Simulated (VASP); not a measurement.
# Quasiparticle energies of Selenium in VASP, part 4 of 4

Wanted: how far GW moves the Kohn-Sham levels of Selenium. The cell has space group P3_121. The start is a cell from a database of measured crystal structures.

VASP 6.6.1, plane waves and PAW; the level of theory is named at each step.

Still holding for the runs below: The k-mesh is coarse for exact exchange; levels may shift by about 0.1 eV on a finer one.

So far, quasiparticle gap on the mesh (eV): step 4 (evGW0) 2.09.

## (8) G0W0

This step: G0W0 on HSE06; plane waves and PAW (Se_GW) (VASP 6.6.1).

G0W0 keeps orbitals and screening fixed and shifts each of the lowest NBANDSGW levels once.

File INCAR:

```
SYSTEM = Se
PREC = Accurate
ENCUT = 300
ISMEAR = 0
SIGMA = 0.01
LREAL = .FALSE.
LHFCALC = .TRUE.
AEXX = 0.25
GGA = PE
HFSCREEN = 0.2
LASPH = .TRUE.
NBANDS = 528
PRECFOCK = Fast
ALGO = EVGW0
NELMGW = 1
ENCUTGW = 200
NOMEGA = 48
NBANDSGW = 24
LWAVE = .FALSE.
LCHARG = .FALSE.
```

File POSCAR:

```
Se
1.0
    4.3662000000      0.0000000000      0.0000000000
   -2.1831000000      3.7812401180      0.0000000000
    0.0000000000      0.0000000000      4.9536000000
Se
3
Direct
    0.2254000000      0.0000000000      0.3333333333
    0.0000000000      0.2254000000      0.6666666667
    0.7746000000      0.7746000000      0.0000000000
```

File KPOINTS:

```
Automatic mesh
0
Gamma
3 3 4
0 0 0
```

The projector-augmented-wave data sets are Se_GW (PBE family, release 64).

The WAVECAR or CHGCAR of an earlier step is read.

Run with:

```bash
> mpirun -np 8 vasp_std
```

What it wrote:

```text
[banner, memory and clock lines left out]
running    8 mpi-ranks, on    1 nodes
 distrk:  each k-point on    8 cores,    1 groups
 distr:  one band on    1 cores,    8 groups

 POSCAR found type information on POSCAR Se
 POSCAR found :  1 types and       3 ions
 [... a notice as in an earlier step ...]

 [... a notice as in an earlier step ...]

 LDA part: xc-table for (Slater+PW92), standard interpolation
 found WAVECAR, reading the header
 POSCAR, INCAR and KPOINTS ok, starting setup
 FFT: planning ... GRIDC
 FFT: planning ... GRID_SOFT
 FFT: planning ... GRID
 reading WAVECAR
 the WAVECAR file was read successfully
 initial charge from wavefunction
 available memory per node:    120.86 GB, setting MAXMEM to    123758

 The Fermi energy was updated, please check that it is located mid-gap
 values below the HOMO (VB) or above the LUMO (CB) will cause erroneous energies
 E-fermi :   2.9372

 calculate exact exchange contribution
 the WAVEDER file was read successfully
energies w=
    0.000    0.000    0.759    0.000    1.516    0.000    2.266    0.000
    3.008    0.000    3.739    0.000    4.458    0.000    5.164    0.000
    5.857    0.000    6.537    0.000    7.205    0.000    7.862    0.000
    8.510    0.000    9.150    0.000    9.784    0.000   10.415    0.000
   11.045    0.000   11.676    0.000   12.312    0.000   12.955    0.000
   13.608    0.000   14.275    0.000   14.960    0.000   15.668    0.000
   16.403    0.000   17.171    0.000   17.979    0.000   18.834    0.000
   19.746    0.000   20.725    0.000   21.785    0.000   22.942    0.000
   24.216    0.000   25.633    0.000   27.226    0.000   29.036    0.000
   31.119    0.000   33.551    0.000   36.436    0.000   39.922    0.000
   44.228    0.000   49.686    0.000   56.832    0.000   66.590    0.000
   80.690    0.000  102.803    0.000  142.329    0.000  232.706    0.000
 responsefunction array rank=     544
 LDA part: xc-table for (Slater+PW92), standard interpolation

 min. memory requirement per mpi rank    361.6 MB, per node   2892.5 MB

 allocating   6 responsefunctions rank=   544
 shmem allocating  48 responsefunctions rank=   544
 response function shared by NCSHMEM nodes    1
 Doing            6  frequencies on each core in blocks of           48
NQ=   1    0.0000    0.0000    0.0000,
|.........|.........|.........|.........|.........|.........|.........|.........
 performed        589000 updates of chi_q(r,r)
 total number of BLAS operations       1370.68 Gflops
NQ=   2    0.3333    0.0000    0.0000,
|.........|.........|.........|.........|.........|.........|.........|.........
 performed       1837000 updates of chi_q(r,r)
 total number of BLAS operations       4040.78 Gflops
NQ=   3    0.3333    0.3333    0.0000,
|.........|.........|.........|.........|.........|.........|.........|.........
 performed       2502000 updates of chi_q(r,r)
 total number of BLAS operations       5576.72 Gflops
NQ=   4    0.0000    0.0000    0.2500,
|.........|.........|.........|.........|.........|.........|.........|.........
 performed       3294000 updates of chi_q(r,r)
 total number of BLAS operations       7142.76 Gflops
NQ=   5    0.3333    0.0000    0.2500,
|.........|.........|.........|.........|.........|.........|.........|.........
 performed       4542000 updates of chi_q(r,r)
 total number of BLAS operations       9875.20 Gflops
NQ=   6    0.0000    0.3333    0.2500,
|.........|.........|.........|.........|.........|.........|.........|.........
 performed       5790000 updates of chi_q(r,r)
 total number of BLAS operations      12607.63 Gflops
NQ=   7    0.3333    0.3333    0.2500,
|.........|.........|.........|.........|.........|.........|.........|.........
 performed       6633000 updates of chi_q(r,r)
 total number of BLAS operations      14509.61 Gflops
NQ=   8    0.0000    0.0000    0.5000,
|.........|.........|.........|.........|.........|.........|.........|.........
 performed       7222000 updates of chi_q(r,r)
 total number of BLAS operations      15708.06 Gflops
NQ=   9    0.3333    0.0000    0.5000,
|.........|.........|.........|.........|.........|.........|.........|.........
 performed       8470000 updates of chi_q(r,r)
 total number of BLAS operations      18450.96 Gflops
NQ=  10    0.3333    0.3333    0.5000,
|.........|.........|.........|.........|.........|.........|.........|.........
 performed       9135000 updates of chi_q(r,r)
 total number of BLAS operations      19969.78 Gflops
 resolving degeneracies of screened two electron integrals

 calculate QP shifts <psi_nk| G(iteration)W_0 |psi_nk>: iteration 1
 entering main loop
```

Wall time 81 s (8 MPI ranks of Intel Xeon 6975P-C (Granite Rapids), shared host); peak memory 4.2 GiB.

Parts of OUTCAR (step 8):

```text
   NELECT =      18.0000    total number of electrons

 E-fermi :   2.9372

 QP shifts <psi_nk| G(iteration)W_0 |psi_nk>: iteration 1
 for sc-GW calculations column KS-energies equals QP-energies in previous step
 and V_xc(KS)=  KS-energies - (<T + V_ion + V_H > + <T+V_H+V_ion>^1  + <V_x>^1)
 k-point   1 :       0.0000    0.0000    0.0000
  band No.  KS-energies  QP-energies   sigma(KS)   V_xc(KS)     V^pw_x(r,r')   Z            occupation Imag(sigma)
    ...
      6      -1.8702      -2.1356     -12.4866     -12.1238     -14.5755       0.7316       2.0000       0.1656
      7      -0.2051      -0.4729     -12.5999     -12.2334     -14.8449       0.7306       2.0000       0.1279
      8      -0.2051      -0.4729     -12.5999     -12.2334     -14.8449       0.7306       2.0000       0.1279
      9       1.5628       1.2230     -13.1459     -12.6929     -14.8950       0.7500       2.0000       0.0852
     10       4.9161       4.8879     -11.1888     -11.1512      -7.1104       0.7511       0.0000      -0.1226
     11       4.9161       4.8879     -11.1888     -11.1512      -7.1104       0.7511       0.0000      -0.1226
     12       5.2130       5.1629     -10.7715     -10.7049      -6.6354       0.7509       0.0000      -0.1253
     13       9.2183       8.9777      -8.1180      -7.8144      -3.7570       0.7926       0.0000      -0.1595
    ...

 k-point   2 :       0.3333    0.0000    0.0000
  band No.  KS-energies  QP-energies   sigma(KS)   V_xc(KS)     V^pw_x(r,r')   Z            occupation Imag(sigma)
    ...
      6      -1.7649      -1.9757     -12.4317     -12.1405     -14.8105       0.7237       2.0000       0.1986
      7      -0.3888      -0.6527     -12.6452     -12.2865     -14.6199       0.7359       2.0000       0.1223
      8       0.2512      -0.0608     -12.8981     -12.4801     -14.5519       0.7466       2.0000       0.0911
      9       1.0627       0.7360     -12.9951     -12.5580     -14.7029       0.7475       2.0000       0.0880
     10       4.9035       4.8494     -10.8136     -10.7424      -6.9269       0.7591       0.0000      -0.1161
     11       5.1835       5.1248     -10.8476     -10.7699      -6.8475       0.7554       0.0000      -0.1228
     12       6.4179       6.3346     -11.5483     -11.4355      -7.2762       0.7382       0.0000      -0.1576
     13       8.6136       8.3116      -8.0590      -7.6752      -3.7899       0.7870       0.0000      -0.1551
    ...

[... 9 parts as in an earlier step ...]

[... 7 further parts left out ...]
```

This step gave:

```yaml
quasiparticle_gap_on_the_mesh: 2.444 eV
smallest_direct_quasiparticle_gap_on_the_mesh: 2.444 eV
gap_of_the_starting_orbitals_on_the_mesh: 2.068 eV
```

GW takes the gap from 2.068 to 2.444 eV. That is +486 meV against the one-shot pass on PBE. Spin-orbit coupling is left out. The value holds for 528 bands, ENCUTGW = 200 eV and this mesh, and isn't shown to be converged in them.

## (9) Summary

This step: GW series: evGW0 on PBE, G0W0 on HSE06; plane waves and PAW (VASP 6.6.1).

Derived from the runs above.

Cost is wall time times ranks on a shared host, with the step that makes the empty bands. GW runs:

| level | bands | ENCUTGW (eV) | NOMEGA | k mesh | starting gap (eV) | quasiparticle gap (eV) | direct gap (eV) | cost (core minutes) |
| --- | --- | --- | --- | --- | --- | --- | --- | --- |
| evGW0 on PBE | 528 | 200 | 48 | 3x3x4 | 1.215 | 2.095 | 2.095 | 47.91 |
| G0W0 on HSE06 | 528 | 200 | 48 | 3x3x4 | 2.068 | 2.444 | 2.444 | 18.8 |

## (10) Summary of results

```
evGW0 on PBE, 528 bands, ENCUTGW 200 eV, NOMEGA 48, mesh 3×3×4  : 1.215 → 2.095 eV
G0W0 on HSE06, 528 bands, ENCUTGW 200 eV, NOMEGA 48, mesh 3×3×4 : 2.068 → 2.444 eV
```

What this shows: evGW0 gives a quasiparticle gap of 2.095 eV on the mesh, 0.88 eV over the PBE gap on the same mesh. On mesh and path the starting valence top lies at (0.5, 0, 0.5) and the conduction bottom at (0.333, 0.333, 0.5), so the starting gap is indirect. The GW mesh misses an edge: at the starting level the gap along the path is 0.23 eV smaller, and with that offset the quasiparticle gap would be about 1.87 eV. Over the final values of the levels run here the gap spans 2.09 to 2.44 eV. In evGW0 the first pass, which is the one-shot result, gives 1.958 eV and pass 4 gives 2.095 eV; the last pass changed the gap by +4 meV, so the loop is converged. One-shot gaps: 1.958 eV from PBE and 2.444 eV from HSE06. The starting gaps span 0.85 eV and the one-shot gaps 0.49 eV. Bands, response cutoff and mesh weren't tested for convergence. On a mesh this coarse the value is a test of cost more than a converged gap. Spin-orbit coupling is left out; with Se in the cell it can split or shift band edges, by an amount that depends on which atoms form them and isn't tested here. The atoms weren't relaxed and carry forces of up to 0.43 eV/Å at PBE in the first static run, so the numbers belong to the given coordinates, and a relaxation would change them. Not tabulated here, as repeats of values shown or as unfit to read for their mesh, reference level or band range: eps2 curves (empty bands); eps1 curves and static values (empty bands); gaps (empty bands).

## Going back to the frequency grid

The main run discussed here is shown in an earlier part, not in this one.

The frequency grid of the run of evGW0 on PBE for Se with 528 bands and a gap of 2.095 eV drew no warning, which doesn't mean that it is fine enough. The input set NOMEGA = 48 and nothing else about the grid, which reaches 229 eV with a spacing of 0.48 eV near 10 eV. A coarse grid also brings a wide broadening, because the default CSHIFT goes as OMEGAMAX/NOMEGA, and that shifts the quasiparticle levels.

The rerun takes more frequencies, sets the end of the grid's dense part (OMEGAMAX), and fixes CSHIFT so that grid and broadening can be tested one at a time. After a fresh ground state and empty bands, the GW step runs with these changes:

```diff
-NOMEGA = 48
+NOMEGA = 384
+MAXMEM = 1400
+OMEGAMAX = 30
+CSHIFT = 0.2
```

MAXMEM only caps each rank's memory. The series that tests it:

| run | NOMEGA | OMEGAMAX (eV) | CSHIFT (eV) | spacing near 10 eV (eV) | gap (eV) | wall time |
| --- | --- | --- | --- | --- | --- | --- |
| first run | 48 | default | default | 0.48 | 2.095 | 5.9 min |
| the same again | 48 | default | default | 0.48 | 2.095 | 11 min |
| test | 192 | 30 | 0.4 | 0.30 | 2.091 | 15 min |
| test | 192 | 30 | 0.2 | 0.30 | 2.056 | 16 min |
| rerun | 384 | 30 | 0.2 | 0.15 | 2.059 | 25 min |
| test | 384 | 30 | 0.1 | 0.15 | 2.048 | 23 min |

Doubling the grid from 192 to 384 points moves the gap by 3 meV. Halving the broadening from 0.4 to 0.2 eV moves it by 34 meV, and halving it again by 11 meV. So the frequency integration is now good to about 0.03 eV. Differences are taken before rounding. The first run was on 8 MPI ranks of Intel Xeon 6975P-C (Granite Rapids), shared host. The new runs used another build of VASP 6.6.1, on 16 MPI ranks of AMD EPYC (Zen 3) in a virtual machine, shared host.

Both GW runs, repeated in this way:

| run | first gap (eV) | rerun (eV) | change (eV) | NOMEGA | last doubling (eV) | wall time, on various hosts |
| --- | --- | --- | --- | --- | --- | --- |
| evGW0 on PBE | 2.095 | 2.059 | -0.036 | 48 → 384 | +0.003 | 5.9 min (8 ranks) → 25 min (16 ranks) |
| G0W0 on HSE06 (step 8) | 2.444 | 2.426 | -0.017 | 48 → 384 | -0.001 | 81 s (8 ranks) → 6.3 min (16 ranks) |

The coarse grids put every gap too high, by 0.02 to 0.04 eV. The reruns' values replace them. Differences between these gaps change by up to 0.019 eV. Any other number above that rests on the quasiparticle levels is still that of the coarse grid. The reruns keep the bands, response cutoff and k mesh of the first, so they say nothing about convergence in those.

[Lines on the potential files, build, host, timing and source positions are cut from VASP's logs without a mark.]

[Logs are printed without paths, hosts, clocks, repeated set-up lines and the standing remarks that a program may print on its own settings, such as how far it seeks lower states.]

[Hosts, paths, dates, database ids (printed as entryN), source tags and the programs' standing remarks are cut or masked in the printed files.]

[Pressures printed for these runs are not shown converged in the cutoff: they can be off by several GPa and have the wrong sign.]
